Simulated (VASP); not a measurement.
# LiNbO3 (Pm-3m) in VASP: further runs, part 2 of 2

VASP 6.6.1. Earlier steps stand in the parts before.

## (3) G0W0 quasiparticle levels, PBE

POSCAR

```
LiNbO3
1.0
    3.9331683584      0.0000000000      0.0000000000
    0.0000000000      3.9331683584      0.0000000000
    0.0000000000      0.0000000000      3.9331683584
Li Nb O
1 1 3
Direct
    0.0000000000      0.0000000000      0.0000000000
    0.5000000000      0.5000000000      0.5000000000
    0.5000000000      0.5000000000      0.0000000000
    0.5000000000      0.0000000000      0.5000000000
    0.0000000000      0.5000000000      0.5000000000
```

INCAR.step1

```
SYSTEM = LiNbO3
PREC = Accurate ; ENCUT = 500
EDIFF = 1E-8 ; ISMEAR = 0
SIGMA = 0.01 ; LREAL = .FALSE.
LASPH = .TRUE. ; NELM = 100
ALGO = Normal ; LWAVE = .TRUE.
LCHARG = .FALSE. ; GGA = PE
```

INCAR.step2

```
SYSTEM = LiNbO3
PREC = Accurate ; ENCUT = 500
EDIFF = 1E-8 ; ISMEAR = 0
SIGMA = 0.01 ; LREAL = .FALSE.
LASPH = .TRUE. ; NELM = 1
ALGO = Exact ; LWAVE = .TRUE.
LCHARG = .FALSE. ; GGA = PE
NBANDS = 96 ; LOPTICS = .TRUE.
ISTART = 1
```

INCAR.step3

```
SYSTEM = LiNbO3
PREC = Accurate ; ENCUT = 500
EDIFF = 1E-8 ; ISMEAR = 0
SIGMA = 0.01 ; LREAL = .FALSE.
LASPH = .TRUE. ; ALGO = EVGW0
LWAVE = .FALSE. ; LCHARG = .FALSE.
GGA = PE ; NELMGW = 1
NBANDS = 96 ; ENCUTGW = 150.0
NOMEGA = 48 ; PRECFOCK = Fast
ISTART = 1 ; NBANDSGW = 24
```

KPOINTS

```
regular mesh
0
G
  6 6 6
  0 0 0
```

Potentials or basis: VASP PAW PBE potentials, release 64 (Li_GW, Nb_sv_GW, O_GW).

The run is started by

```bash
$ cat potpaw_PBE.64/Li_GW/POTCAR potpaw_PBE.64/Nb_sv_GW/POTCAR potpaw_PBE.64/O_GW/POTCAR > POTCAR
$ cp INCAR.step1 INCAR
$ mpirun -np 1 vasp_std > vasp.out
$ cp INCAR.step2 INCAR
$ mpirun -np 1 vasp_std > vasp.out
$ cp INCAR.step3 INCAR
$ mpirun -np 1 vasp_std > vasp.out
```

OUTCAR:

```text
SYSTEM = LiNbO3
   PREC = Accurate
   ENCUT = 500
   EDIFF = 1E-8
   ISMEAR = 0
   LREAL = .FALSE.
   LASPH = .TRUE.
   GGA = PE
   NELMGW = 1
   ENCUTGW = 150.0
   PRECFOCK = Fast
   ISTART = 1

 ion  position               nearest neighbor table
   1  0.000  0.000  0.000-
   2  0.500  0.500  0.500-   3 1.97   4 1.97   5 1.97   3 1.97   4 1.97   5 1.97
   3  0.500  0.500  0.000-   2 1.97   2 1.97
   4  0.500  0.000  0.500-   2 1.97   2 1.97
   5  0.000  0.500  0.500-   2 1.97   2 1.97

  LATTYP: Found a simple cubic cell.
 ALAT       =     3.9331683584

  Lattice vectors:

 A1 = (   3.9331683584,   0.0000000000,   0.0000000000)
 A2 = (   0.0000000000,   3.9331683584,   0.0000000000)
 A3 = (   0.0000000000,   0.0000000000,   3.9331683584)

Analysis of symmetry for initial positions (statically):
=====================================================================
 Subroutine PRICEL returns:
 Original cell was already a primitive cell.

 Routine SETGRP: Setting up the symmetry group for a
 simple cubic supercell.

 Subroutine GETGRP returns: Found 48 space group operations
 (whereof 48 operations were pure point group operations)
 out of a pool of 48 trial point group operations.

The static configuration has the point symmetry O_h .

Analysis of symmetry for dynamics (positions and initial velocities):
=====================================================================
 Subroutine PRICEL returns:
 Original cell was already a primitive cell.

 Routine SETGRP: Setting up the symmetry group for a
 simple cubic supercell.

 Subroutine GETGRP returns: Found 48 space group operations
 (whereof 48 operations were pure point group operations)
 out of a pool of 48 trial point group operations.

The dynamic configuration has the point symmetry O_h .

 Subroutine INISYM returns: Found 48 space group operations
 (whereof 48 operations are pure point group operations),
 and found     1 'primitive' translations

----------------------------------------------------------------------------------------

                                     Primitive cell

  volume of cell :      60.8454

  direct lattice vectors                    reciprocal lattice vectors
     3.933168358  0.000000000  0.000000000     0.254247952  0.000000000  0.000000000
     0.000000000  3.933168358  0.000000000     0.000000000  0.254247952  0.000000000
     0.000000000  0.000000000  3.933168358     0.000000000  0.000000000  0.254247952

  length of vectors
     3.933168358  3.933168358  3.933168358     0.254247952  0.254247952  0.254247952

  position of ions in fractional coordinates (direct lattice)
     0.000000000  0.000000000  0.000000000
     0.500000000  0.500000000  0.500000000
     0.500000000  0.500000000  0.000000000
     0.500000000  0.000000000  0.500000000
     0.000000000  0.500000000  0.500000000

  ion indices of the primitive-cell ions
   primitive index   ion index
                 1           1
                 2           2
                 3           3
                 4           4
                 5           5

----------------------------------------------------------------------------------------

 KPOINTS: regular mesh

Automatic generation of k-mesh.
 Grid dimensions read from file:
 generate k-points for:    6    6    6

 Generating k-lattice:

  Cartesian coordinates                     Fractional coordinates (reciprocal lattice)
     0.042374659  0.000000000  0.000000000     0.166666667  0.000000000  0.000000000
     0.000000000  0.042374659  0.000000000     0.000000000  0.166666667  0.000000000
     0.000000000  0.000000000  0.042374659     0.000000000  0.000000000  0.166666667

  Length of vectors
     0.042374659  0.042374659  0.042374659

  Shift w.r.t. Gamma in fractional coordinates (k-lattice)
     0.000000000  0.000000000  0.000000000

 Subroutine IBZKPT returns following result:
 ===========================================

 Found     20 irreducible k-points:

 Following reciprocal coordinates:
            Coordinates               Weight
  0.000000  0.000000  0.000000      1.000000
  0.166667  0.000000  0.000000      6.000000
  0.333333  0.000000  0.000000      6.000000
  0.500000  0.000000  0.000000      3.000000
  0.166667  0.166667  0.000000     12.000000
  0.333333  0.166667  0.000000     24.000000
[... 12 lines left out ...]
  0.500000  0.500000  0.333333      6.000000
  0.500000  0.500000  0.500000      1.000000
   k-points           NKPTS =     20   k-points in BZ     NKDIM =    216   number of bands    NBANDS=     96
   number of dos      NEDOS =    301   number of ions     NIONS =      5
   total plane-waves  NPLWV =  27000
   dimension x,y,z NGX =    30 NGY =   30 NGZ =   30
   dimension x,y,z NGXF=    60 NGYF=   60 NGZF=   60
   ions per type =               1   1   3
   NGX,Y,Z   is equivalent  to a cutoff of  12.68, 12.68, 12.68 a.u.
   NGXF,Y,Z  is equivalent  to a cutoff of  25.36, 25.36, 25.36 a.u.
 SYSTEM =  LiNbO3
   PREC   = accura    normal or accurate (medium, high low for compatibility)
   ISTART =      1    job   : 0-new  1-cont  2-samecut
   ICHARG =      0    charge: 1-file 2-atom 10-const
   ISPIN  =      1    spin polarized calculation?
   LNONCOLLINEAR =      F non collinear calculations
   LSORBIT =      F    spin-orbit coupling
   LASPH  =      T    aspherical Exc in radial PAW
   ENCUT  =  500.0 eV  36.75 Ry    6.06 a.u.   7.17  7.17  7.17*2*pi/ulx,y,z
   NELM   =     60;   NELMIN=  2; NELMDL=  0     # of ELM steps
   EDIFF  = 0.1E-07   stopping-criterion for ELM
   LREAL  =      F    real-space projection
   EDIFFG = 0.1E-06   stopping-criterion for IOM
   NSW    =      0    number of steps for IOM
   IBRION =     -1    ionic relax: 0-MD 1-quasi-New 2-CG
   NFREE  =      0    steps in history (QN), initial steepest desc. (CG)
   ISIF   =      0    stress and relaxation
   ISYM   =      3    0-nonsym 1-usesym 2-fastsym
   POTIM  = 0.5000    time-step for ionic-motion
   TEBEG  =    0.0;   TEEND  =   0.0 temperature during run
   PSTRESS=    0.0 pullay stress
   NELECT =      32.0000    total number of electrons
   NUPDOWN=      -1.0000    fix difference up-down
   EMIN   =  10.00;   EMAX   =-10.00  energy-range for DOS
   EFERMI =   0.00;   METHOD = LEGACY
   ISMEAR =     0;   SIGMA  =   0.01  broadening in eV -4-tet -1-fermi 0-gaus
   EFERMI_NEDOS =   21; number of points for ismear=-14 and -15
   IALGO  =     38    algorithm
   IMIX   =      4    mixing-type and parameters
     AMIX     =   0.40;   BMIX     =  1.00
     AMIX_MAG =   1.60;   BMIX_MAG =  1.00
  volume/ion in A,a.u.               =      12.17        82.12
  Fermi-wavevector in a.u.,A,eV,Ry     =   1.321445  2.497168 23.758708  1.746216
  Thomas-Fermi vector in A             =   2.451198
   LORBIT       =      0    0 simple, 1 ext, 2 COOP (PROOUT), +10 PAW based schemes
   GGA     = PE    functional components
   LHFCALC =     T    Hartree Fock is set to
   PRECFOCK=fast      Normal, Fast or Accurate (Low or Medium for compatibility)
   ENCUT4O =  -1.0   cutoff for four orbital integrals eV
   NKREDX  =     1    reduce k-point grid by
   NKREDY  =     1    reduce k-point grid by
   NKREDZ  =     1    reduce k-point grid by
   AEXX    =    1.0000 exact exchange contribution
   HFSCREEN=    0.0000 screening length (either q_TF or 0.3 A-1)
   HFSCREENC=   0.0000 screening length for correlation (either q_TF or 0.3 A-1)
   ENCUTFOCK=  -1.0 apply spherical cutoff to Coloumb kernel
   IVDW    =     0    specifies the selected vdW correction
   LEPSILON=     F    determine dielectric tensor
   LRPA    =     F    only Hartree local field effects (RPA)
   LRPAFORCE           =     F    calculate RPA forces
   ENCUTGW             = 150.0    cutoff for response function in eV
   ENCUTGWSOFT         = 120.0    soft cutoff for Coulomb kernel in GW response function in eV
   ENCUTLF             =  -1.0    cutoff for local field effects
   NELMGW              =     1    number of iterations in solving QP/BSE equation
   NELMHF              =     1    number of iterations in the inner HF iteration
   NKREDLFX            =     1    NKREDLFY  =   1   NKREDLFZ  =   1
 non-spin polarized calculation
 Gauss-broadening in eV      SIGMA  =   0.01
  energy-cutoff  :      500.00
  volume of cell :       60.85
 maximum number of plane-waves:      1568
 NGX is ok and might be reduce to    30
  NGX = 16; NGY = 16; NGZ = 16
   NGX = 15   NGY = 15   NGZ = 15
 maximum number of plane-waves:       280

 QP shifts <psi_nk| G(iteration)W_0 |psi_nk>: iteration 1
 for sc-GW calculations column KS-energies equals QP-energies in previous step
 and V_xc(KS)=  KS-energies - (<T + V_ion + V_H > + <T+V_H+V_ion>^1  + <V_x>^1)

 k-point   1 :       0.0000    0.0000    0.0000
  band No.  KS-energies  QP-energies   sigma(KS)   V_xc(KS)     V^pw_x(r,r')   Z            occupation Imag(sigma)

      1     -52.2642     -53.3172     -23.6782     -21.9990     -36.7442       0.6271       2.0000       2.0147
      2     -28.3986     -29.5188     -22.4265     -20.8498     -30.1923       0.7105       2.0000       1.2073
      3     -28.3986     -29.5188     -22.4265     -20.8498     -30.1923       0.7105       2.0000       1.2073
      4     -28.3986     -29.5188     -22.4265     -20.8498     -30.1923       0.7105       2.0000       1.2073
      5     -14.9598     -16.0922     -20.9206     -19.1411     -30.7271       0.6363       2.0000       1.5914
      6     -14.4626     -15.5544     -21.6709     -19.9543     -31.4100       0.6360       2.0000       1.5356
[... 16 lines left out ...]
     23      13.6578      14.7215      -7.5688      -8.9048      -3.3002       0.7962       0.0000      -0.4481
     24      13.6578      14.7215      -7.5688      -8.9048      -3.3002       0.7962       0.0000      -0.4481

 k-point   2 :       0.1667    0.0000    0.0000
  band No.  KS-energies  QP-energies   sigma(KS)   V_xc(KS)     V^pw_x(r,r')   Z            occupation Imag(sigma)
[... 505 lines left out ...]
      1     -52.2559     -53.3095     -23.6541     -22.0062     -36.7400       0.6394       2.0000       2.0128
      2     -28.5547     -29.5919     -22.2470     -20.7569     -30.2727       0.6960       2.0000       1.2599
      3     -28.5547     -29.5919     -22.2470     -20.7569     -30.2727       0.6960       2.0000       1.2599
      4     -28.5547     -29.5919     -22.2470     -20.7569     -30.2727       0.6960       2.0000       1.2599
      5     -13.2797     -14.5075     -22.3313     -20.4914     -31.3674       0.6673       2.0000       1.3684
      6     -13.2797     -14.5075     -22.3313     -20.4914     -31.3674       0.6673       2.0000       1.3684
[... 16 lines left out ...]
     23      12.5145      13.5765      -8.6795     -10.0256      -4.5458       0.7890       0.0000      -0.4268
     24      14.1893      16.1842     -19.0323     -21.7221     -13.3436       0.7417       0.0000      -0.7871
```

Wall time 80 min (1 thread of Intel Xeon 8259CL, shared host); peak memory 1.2 GiB.

What came out:

```
Quasiparticle gap                                   : 3.07 eV
Least direct quasiparticle gap                      : 3.90 eV
Band gap of the starting levels on the mesh         : 1.73 eV
Least direct gap of the starting levels on the mesh : 2.52 eV
```

Caveat: screening cutoff and mesh are small and nothing is extrapolated, so the quasiparticle values aren't converged.

Follow-up:

There is a warning in the output of the VASP run above:

```
Automatic setting of frequency mesh for GW failed. Frequency mesh
properly not suitable for determining QP energies. Consider
increasing number of kpoints.
```

The frequency grid, with NOMEGA = 48 and OMEGAMAX left to VASP, is too coarse for a Kohn–Sham gap of 1.73 eV. The warning speaks of k-points, but it appears when OMEGAMAX/NOMEGA is more than about half the Kohn–Sham gap, and a denser frequency grid ends it on the same k mesh.

The run was repeated with these lines in the INCAR, all else as before:

```
NOMEGA = 96
OMEGAMAX = 30
```

The warning no longer appears. A third run, with NOMEGA = 192, tests whether that is enough.

|  | first run | second run | third run |
| --- | --- | --- | --- |
| quasiparticle gap (eV) | 3.07 | 2.91 | 2.89 |
| least direct quasiparticle gap (eV) | 3.90 | 3.74 | 3.72 |

The coarse grid made the gap 0.16 eV wider than the second run's. Refining further moves it by only 0.02 eV, so about 2.89 eV is the value to keep from these settings. The k mesh, the bands and the response cutoff are unchanged, so this says nothing about their convergence.

All runs used VASP 6.6.1, the later ones in a build with local bug fixes that don't change this comparison. The second took 43 min on one core of an Intel Xeon 6975P-C, on a shared host.
